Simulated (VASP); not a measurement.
# MgSc2C2 (Immm) in VASP: a series of runs

The runs below take MgSc2C2 through single point, with PBE.

Everything below comes from runs of VASP 6.6.1. Logs are shortened: lines on timing, memory, paths and dates and some standing lists are left out, and cuts for length are marked.

## Step 1: The cell of the first run

It takes space group Immm (No. 71, orthorhombic). Conventional cell: a = 3.326 Å, b = 4.888 Å, c = 8.244 Å, α = 90.00°, β = 90.00°, γ = 90.00°. Within 3.1 Å of Mg (site symmetry mmm) lie 4 C at 2.38 Å and 8 Sc at 2.91 to 3.04 Å. Sc (site symmetry mm2) has 6 C at 2.40 to 3.07 Å and 4 Mg at 2.91 to 3.04 Å and 7 Sc at 3.11 to 3.33 Å within 3.4 Å. C (site symmetry m2m) has 1 C at 1.48 Å within 2.0 Å.

The cell was built from a structure type or drawn by symmetry, and may not be a known phase.

## Step 2: Single point, PBE

Contents of INCAR:

```
SYSTEM = MgSc2C2
ALGO = Normal
EDIFF = 1E-6
ENCUT = 600
GGA = PE
GGA_COMPAT = .False.
ISIF = 2
ISMEAR = 0
LASPH = .True.
LCHARG = .True.
LELF = .True.
LREAL = .False.
LVHAR = .True.
LWAVE = .False.
NBANDS = 28
NELM = 120
PREC = Accurate
SIGMA = 0.1
```

Contents of KPOINTS:

```
k-points
0
Gamma
  6 6 6
  0 0 0
```

Contents of POSCAR:

```
MgSc2C2
1.0
   -1.6627538063      2.4439123366      4.1219149043
    1.6627538063     -2.4439123366      4.1219149043
    1.6627538063      2.4439123366     -4.1219149043
Mg Sc C
1 2 2
Direct
    0.0000000000      0.0000000000      0.0000000000
    0.3094068109      0.8094068109      0.5000000000
    0.6905931891      0.1905931891      0.5000000000
    0.6511886852      0.5000000000      0.1511886852
    0.3488113148      0.5000000000      0.8488113148
```

Potentials or basis: VASP PAW PBE potentials, release 64 (Mg_sv, Sc_sv, C).

The run is started by

```console
$ cat potpaw_PBE.64/Mg_sv/POTCAR potpaw_PBE.64/Sc_sv/POTCAR potpaw_PBE.64/C/POTCAR > POTCAR
$ mpirun -np 1 vasp_std > vasp.out
```

OUTCAR:

```text
SYSTEM = MgSc2C2
   EDIFF = 1E-6
   ENCUT = 600
   GGA = PE
   ISIF = 2
   ISMEAR = 0
   LASPH = .True.
   LREAL = .False.
   NELM = 120
   PREC = Accurate

 ion  position               nearest neighbor table
   1  0.000  0.000  0.000-
   2  0.309  0.809  0.500-   5 2.40   5 2.40   4 2.40   4 2.40   3 3.11   3 3.11   3 3.11   3 3.11
                             3 3.14
   3  0.691  0.191  0.500-   4 2.40   4 2.40   5 2.40   5 2.40   2 3.11   2 3.11   2 3.11   2 3.11
                             2 3.14
   4  0.651  0.500  0.151-   5 1.48   3 2.40   3 2.40   2 2.40   2 2.40
   5  0.349  0.500  0.849-   4 1.48   2 2.40   2 2.40   3 2.40   3 2.40

  LATTYP: Found a body centered orthorhombic cell.
 ALAT       =     3.3255076126
 B/A-ratio  =     1.4697980707
 C/A-ratio  =     2.4789688580

  Lattice vectors:

 A1 = (  -1.6627538063,   2.4439123366,   4.1219149043)
 A2 = (   1.6627538063,  -2.4439123366,   4.1219149043)
 A3 = (   1.6627538063,   2.4439123366,  -4.1219149043)

Analysis of symmetry for initial positions (statically):
=====================================================================
 Subroutine PRICEL returns:
 Original cell was already a primitive cell.

 Routine SETGRP: Setting up the symmetry group for a
 body centered orthorhombic supercell.

 Subroutine GETGRP returns: Found  8 space group operations
 (whereof  8 operations were pure point group operations)
 out of a pool of  8 trial point group operations.

The static configuration has the point symmetry D_2h.

Analysis of symmetry for dynamics (positions and initial velocities):
=====================================================================
 Subroutine PRICEL returns:
 Original cell was already a primitive cell.

 Routine SETGRP: Setting up the symmetry group for a
 body centered orthorhombic supercell.

 Subroutine GETGRP returns: Found  8 space group operations
 (whereof  8 operations were pure point group operations)
 out of a pool of  8 trial point group operations.

The dynamic configuration has the point symmetry D_2h.

 Subroutine INISYM returns: Found  8 space group operations
 (whereof  8 operations are pure point group operations),
 and found     1 'primitive' translations

----------------------------------------------------------------------------------------

                                     Primitive cell

  volume of cell :      66.9997

  direct lattice vectors                    reciprocal lattice vectors
    -1.662753806  2.443912337  4.121914904     0.000000000  0.204589990  0.121302844
     1.662753806 -2.443912337  4.121914904     0.300705972  0.000000000  0.121302844
     1.662753806  2.443912337 -4.121914904     0.300705972  0.204589990  0.000000000

  length of vectors
     5.072242128  5.072242128  5.072242128     0.237847522  0.324250616  0.363704751

  position of ions in fractional coordinates (direct lattice)
     0.000000000  0.000000000  0.000000000
     0.309406811  0.809406811  0.500000000
     0.690593189  0.190593189  0.500000000
     0.651188685  0.500000000  0.151188685
     0.348811315  0.500000000  0.848811315

  ion indices of the primitive-cell ions
   primitive index   ion index
                 1           1
                 2           2
                 3           3
                 4           4
                 5           5

----------------------------------------------------------------------------------------

 KPOINTS: k-points

Automatic generation of k-mesh.
 Grid dimensions read from file:
 generate k-points for:    6    6    6

 Generating k-lattice:

  Cartesian coordinates                     Fractional coordinates (reciprocal lattice)
     0.000000000  0.034098332  0.020217141     0.166666667 -0.000000000  0.000000000
     0.050117662  0.000000000  0.020217141    -0.000000000  0.166666667  0.000000000
     0.050117662  0.034098332  0.000000000    -0.000000000  0.000000000  0.166666667

  Length of vectors
     0.039641254  0.054041769  0.060617458

  Shift w.r.t. Gamma in fractional coordinates (k-lattice)
     0.000000000  0.000000000  0.000000000

 Subroutine IBZKPT returns following result:
 ===========================================

 Found     46 irreducible k-points:

 Following reciprocal coordinates:
            Coordinates               Weight
  0.000000  0.000000  0.000000      1.000000
  0.166667  0.000000  0.000000      4.000000
  0.333333  0.000000  0.000000      4.000000
  0.500000  0.000000  0.000000      2.000000
  0.000000  0.166667 -0.000000      4.000000
  0.166667  0.166667 -0.000000      8.000000
[... 16 lines left out ...]
 -0.166667  0.166667  0.166667      2.000000
  0.166667  0.333333  0.166667      4.000000
 [... further k-points ...]
   k-points           NKPTS =     46   k-points in BZ     NKDIM =     46   number of bands    NBANDS=     28
   number of dos      NEDOS =    301   number of ions     NIONS =      5
   total plane-waves  NPLWV =  74088
   dimension x,y,z NGX =    42 NGY =   42 NGZ =   42
   dimension x,y,z NGXF=    84 NGYF=   84 NGZF=   84
   ions per type =               1   2   2
   NGX,Y,Z   is equivalent  to a cutoff of  13.77, 13.77, 13.77 a.u.
   NGXF,Y,Z  is equivalent  to a cutoff of  27.53, 27.53, 27.53 a.u.
 SYSTEM =  MgSc2C2
   PREC   = accura    normal or accurate (medium, high low for compatibility)
   ISTART =      0    job   : 0-new  1-cont  2-samecut
   ICHARG =      2    charge: 1-file 2-atom 10-const
   ISPIN  =      1    spin polarized calculation?
   LNONCOLLINEAR =      F non collinear calculations
   LSORBIT =      F    spin-orbit coupling
   LASPH  =      T    aspherical Exc in radial PAW
   ENCUT  =  600.0 eV  44.10 Ry    6.64 a.u.  10.13 10.13 10.13*2*pi/ulx,y,z
   NELM   =    120;   NELMIN=  2; NELMDL= -5     # of ELM steps
   EDIFF  = 0.1E-05   stopping-criterion for ELM
   LREAL  =      F    real-space projection
   EDIFFG = 0.1E-04   stopping-criterion for IOM
   NSW    =      0    number of steps for IOM
   IBRION =     -1    ionic relax: 0-MD 1-quasi-New 2-CG
   NFREE  =      0    steps in history (QN), initial steepest desc. (CG)
   ISIF   =      2    stress and relaxation
   ISYM   =      2    0-nonsym 1-usesym 2-fastsym
   POTIM  = 0.5000    time-step for ionic-motion
   TEBEG  =    0.0;   TEEND  =   0.0 temperature during run
   PSTRESS=    0.0 pullay stress
   NELECT =      40.0000    total number of electrons
   NUPDOWN=      -1.0000    fix difference up-down
   EMIN   =  10.00;   EMAX   =-10.00  energy-range for DOS
   EFERMI =   0.00;   METHOD = LEGACY
   ISMEAR =     0;   SIGMA  =   0.10  broadening in eV -4-tet -1-fermi 0-gaus
   EFERMI_NEDOS =   21; number of points for ismear=-14 and -15
   IALGO  =     38    algorithm
   IMIX   =      4    mixing-type and parameters
     AMIX     =   0.40;   BMIX     =  1.00
     AMIX_MAG =   1.60;   BMIX_MAG =  1.00
  volume/ion in A,a.u.               =      13.40        90.43
  Fermi-wavevector in a.u.,A,eV,Ry     =   1.378491  2.604970 25.854304  1.900238
  Thomas-Fermi vector in A             =   2.503548
   LORBIT       =      0    0 simple, 1 ext, 2 COOP (PROOUT), +10 PAW based schemes
   GGA     = PE    functional components
   LHFCALC =     F    Hartree Fock is set to
   AEXX    =    0.0000 exact exchange contribution
   IVDW    =     0    specifies the selected vdW correction
   LEPSILON=     F    determine dielectric tensor
   LRPA    =     F    only Hartree local field effects (RPA)
 non-spin polarized calculation
 Gauss-broadening in eV      SIGMA  =   0.10
  energy-cutoff  :      600.00
  volume of cell :       67.00
 maximum number of plane-waves:      2256
 NGX is ok and might be reduce to    42
   NGX = 21   NGY = 21   NGZ = 21

 number of electron      39.9999991 magnetization

 Free energy of the ion-electron system (eV)
  ---------------------------------------------------
  ext. energy  EPLUGINS =         0.00000000
  ---------------------------------------------------
  free energy    TOTEN  =       -32.73808195 eV

  energy without entropy =      -32.72351725  energy(sigma->0) =      -32.73079960

 E-fermi :   5.3999     XC(G=0): -11.0793

 val. band max:        5.3997083699   @ k =  -0.3333   0.3333  -0.0000
 cond. band min:       5.4156174180   @ k =   0.5000   0.5000   0.1667
 fundamental gap:      0.0159090481
 Fermi energy:         5.3998595496

 k-point     1 :       0.0000    0.0000    0.0000
  band No.  band energies     occupation
      1     -69.4986      2.00000
      2     -43.5561      2.00000
      3     -43.4644      2.00000
      4     -36.2837      2.00000
      5     -36.2651      2.00000
      6     -36.2453      2.00000
[... 20 lines left out ...]
     27       8.8443      0.00000
     28       9.8895      0.00000

 k-point     2 :       0.1667    0.0000    0.0000
  band No.  band energies     occupation
      1     -69.4985      2.00000
      2     -43.5503      2.00000
      3     -43.4703      2.00000
      4     -36.2836      2.00000
      5     -36.2651      2.00000
      6     -36.2452      2.00000
[... 20 lines left out ...]
     27       8.8961      0.00000
     28       9.3219      0.00000

 k-point     3 :       0.3333    0.0000    0.0000
  band No.  band energies     occupation
      1     -69.4985      2.00000
      2     -43.5347      2.00000
      3     -43.4860      2.00000
      4     -36.2836      2.00000
      5     -36.2651      2.00000
      6     -36.2451      2.00000
[... 20 lines left out ...]
     27       8.8613      0.00000
     28       8.8931      0.00000

 k-point     4 :       0.5000    0.0000    0.0000
  band No.  band energies     occupation
      1     -69.4985      2.00000
      2     -43.5199      2.00000
      3     -43.5009      2.00000
      4     -36.2836      2.00000
      5     -36.2651      2.00000
      6     -36.2451      2.00000
[... 20 lines left out ...]
     27       8.6428      0.00000
     28       8.8983      0.00000

 k-point     5 :       0.0000    0.1667   -0.0000
  band No.  band energies     occupation
      1     -69.4984      2.00000
      2     -43.5457      2.00000
      3     -43.4659      2.00000
      4     -36.2833      2.00000
      5     -36.2681      2.00000
      6     -36.2450      2.00000
[... 20 lines left out ...]
     27       9.5090      0.00000
     28       9.9830      0.00000

 k-point     6 :       0.1667    0.1667   -0.0000
  band No.  band energies     occupation
      1     -69.4984      2.00000
      2     -43.5388      2.00000
      3     -43.4728      2.00000
      4     -36.2833      2.00000
      5     -36.2681      2.00000
      6     -36.2449      2.00000
[... 463 lines left out ...]
      5     -36.2742      2.00000
      6     -36.2441      2.00000
[... 20 lines left out ...]
     27       9.2080      0.00000
     28      10.4423      0.00000

 k-point    22 :       0.3333    0.1667    0.1667
  band No.  band energies     occupation
      1     -69.4981      2.00000
      2     -43.5060      2.00000
      3     -43.4876      2.00000
      4     -36.2828      2.00000
      5     -36.2742      2.00000
      6     -36.2440      2.00000
[... 20 lines left out ...]
     27       8.8650      0.00000
     28      10.5690      0.00000

 k-point    23 :      -0.1667    0.1667    0.1667
  band No.  band energies     occupation
      1     -69.4980      2.00000
      2     -43.5242      2.00000
      3     -43.4694      2.00000
      4     -36.2828      2.00000
      5     -36.2742      2.00000
      6     -36.2442      2.00000
[... 20 lines left out ...]
     27      10.0370      0.00000
     28      10.1744      0.00000

 k-point    24 :       0.1667    0.3333    0.1667
  band No.  band energies     occupation
      1     -69.4979      2.00000
      2     -43.5014      2.00000
      3     -43.4831      2.00000
      4     -36.2825      2.00000
      5     -36.2773      2.00000
      6     -36.2437      2.00000
[... 20 lines left out ...]
     27       9.5249      0.00000
     28      10.6261      0.00000

 [... further k-points ...]

------------------------ aborting loop because EDIFF is reached ----------------------------------------

  FORCE on cell =-STRESS in cart. coord.  units (eV):
  Direction    XX          YY          ZZ          XY          YZ          ZX
  --------------------------------------------------------------------------------------
  -------------------------------------------------------------------------------------
  Total        0.0366968      0.1297361      0.2138388      0.0000000      0.0000000      0.0000000
  in kB        0.8775392      3.1024065      5.1135733      0.0000000      0.0000000      0.0000000
  external PRESSURE =       3.0311730 kB  Pullay stress =       0.0000000 kB

 VOLUME and BASIS-vectors are now :
 -----------------------------------------------------------------------------
  energy-cutoff  :      600.00
  volume of cell :       67.00
      direct lattice vectors                 reciprocal lattice vectors
    -1.662753806  2.443912337  4.121914904     0.000000000  0.204589990  0.121302844
     1.662753806 -2.443912337  4.121914904     0.300705972  0.000000000  0.121302844
     1.662753806  2.443912337 -4.121914904     0.300705972  0.204589990  0.000000000

 POSITION                                       TOTAL-FORCE (eV/Angst)
 -----------------------------------------------------------------------------------
      0.00000      0.00000      0.00000        -0.000000      0.000000     -0.000000
      1.66275     -0.00000      2.55070         0.000000      0.000000     -0.064992
      0.00000      2.44391      1.57122         0.000000     -0.000000      0.064992
     -0.00000      0.73898      4.12191        -0.000000      0.085758      0.000000
      1.66275      1.70493      0.00000        -0.000000     -0.085758      0.000000
 -----------------------------------------------------------------------------------
    total drift:                                0.000000      0.000000     -0.000000

  FREE ENERGIE OF THE ION-ELECTRON SYSTEM (eV)
  ---------------------------------------------------
  free  energy   TOTEN  =       -32.7380819464 eV

  energy  without entropy=      -32.7235172453  energy(sigma->0) =      -32.73079960
```

Run time: 2.4 min. Hardware: 1 thread of Intel Xeon Platinum 8488C (Sapphire Rapids), shared host; peak memory 0.31 GiB.

Results:

* Free energy: -32.7381 eV
* Pressure: 0.3 GPa
* Largest force: 0.086 eV/Å
* Band gap on the k mesh: zero (bands 20 and 21 overlap by 1.80 eV)

Forces in eV/Å, atoms in the order of the input:
```
Mg   0.000  0.000  0.000
Sc   0.000  0.000 -0.065
Sc   0.000  0.000  0.065
C    0.000  0.086  0.000
C    0.000 -0.086  0.000
```

Levels at points of the mesh, in eV from the Fermi level:
| k point | band 16 | band 17 | band 18 | band 19 | band 20 | band 21 | band 22 | band 23 | band 24 | band 25 |
| --- | --- | --- | --- | --- | --- | --- | --- | --- | --- | --- |
| (0.00, 0.00, 0.00) | -4.39 | -3.63 | -0.87 | -0.82 | -0.08 | 0.17 | 2.11 | 2.57 | 3.06 | 3.29 |
| (0.50, 0.00, 0.00) | -3.64 | -3.44 | -1.88 | -0.07 | 0.36 | 0.96 | 1.07 | 1.98 | 2.44 | 2.75 |
| (0.00, 0.50, 0.00) | -4.52 | -3.99 | -1.92 | -1.15 | -1.14 | -0.97 | 1.82 | 2.85 | 3.22 | 3.75 |
| (0.50, 0.50, 0.00) | -3.85 | -3.23 | -2.73 | -1.86 | 0.15 | 0.55 | 0.78 | 2.00 | 2.68 | 3.17 |
| (0.50, 0.50, 0.50) | -5.80 | -3.35 | -0.52 | -0.47 | 0.41 | 1.30 | 1.33 | 1.54 | 1.78 | 2.73 |

Caveat: the cutoff is under 1.25 times the usual one of these potentials, so pressure, stress and relaxed cells hold a basis-set (Pulay) error.

(Part 1 of 2 ends here.)

The «fundamental gap» in VASP's log is the distance between the sampled levels on either side of the Fermi energy, which even a metal has on a finite mesh.

A closer look at the VASP input:

There is a fault in the input of one of the VASP runs behind these results (MgSc2C2, PBE, 6×6×6 mesh, Mg_sv Sc_sv). ENCUT = 600 eV leaves little margin over the default cutoff (ENMAX) of the Mg_sv potential. An incomplete basis shows most in the stress, where it acts as a false pressure (Pulay stress), and so also in a relaxed cell. The usual choice for stresses is about 1.3 times the largest ENMAX.

The run was repeated with this line in the INCAR, all else as before:

```
ENCUT = 650
```

|  | first run | second run |
| --- | --- | --- |
| pressure (GPa) | 0.30 | 0.18 |
| largest force on an atom (eV/Å) | 0.086 | 0.079 |

Here the changes are small in absolute terms, which could only be known by checking.

Both runs used VASP 6.6.1, the later one in a build with local bug fixes that don't change this comparison. The second took 107 s on one core of an Intel Xeon 6975P-C, on a shared host.
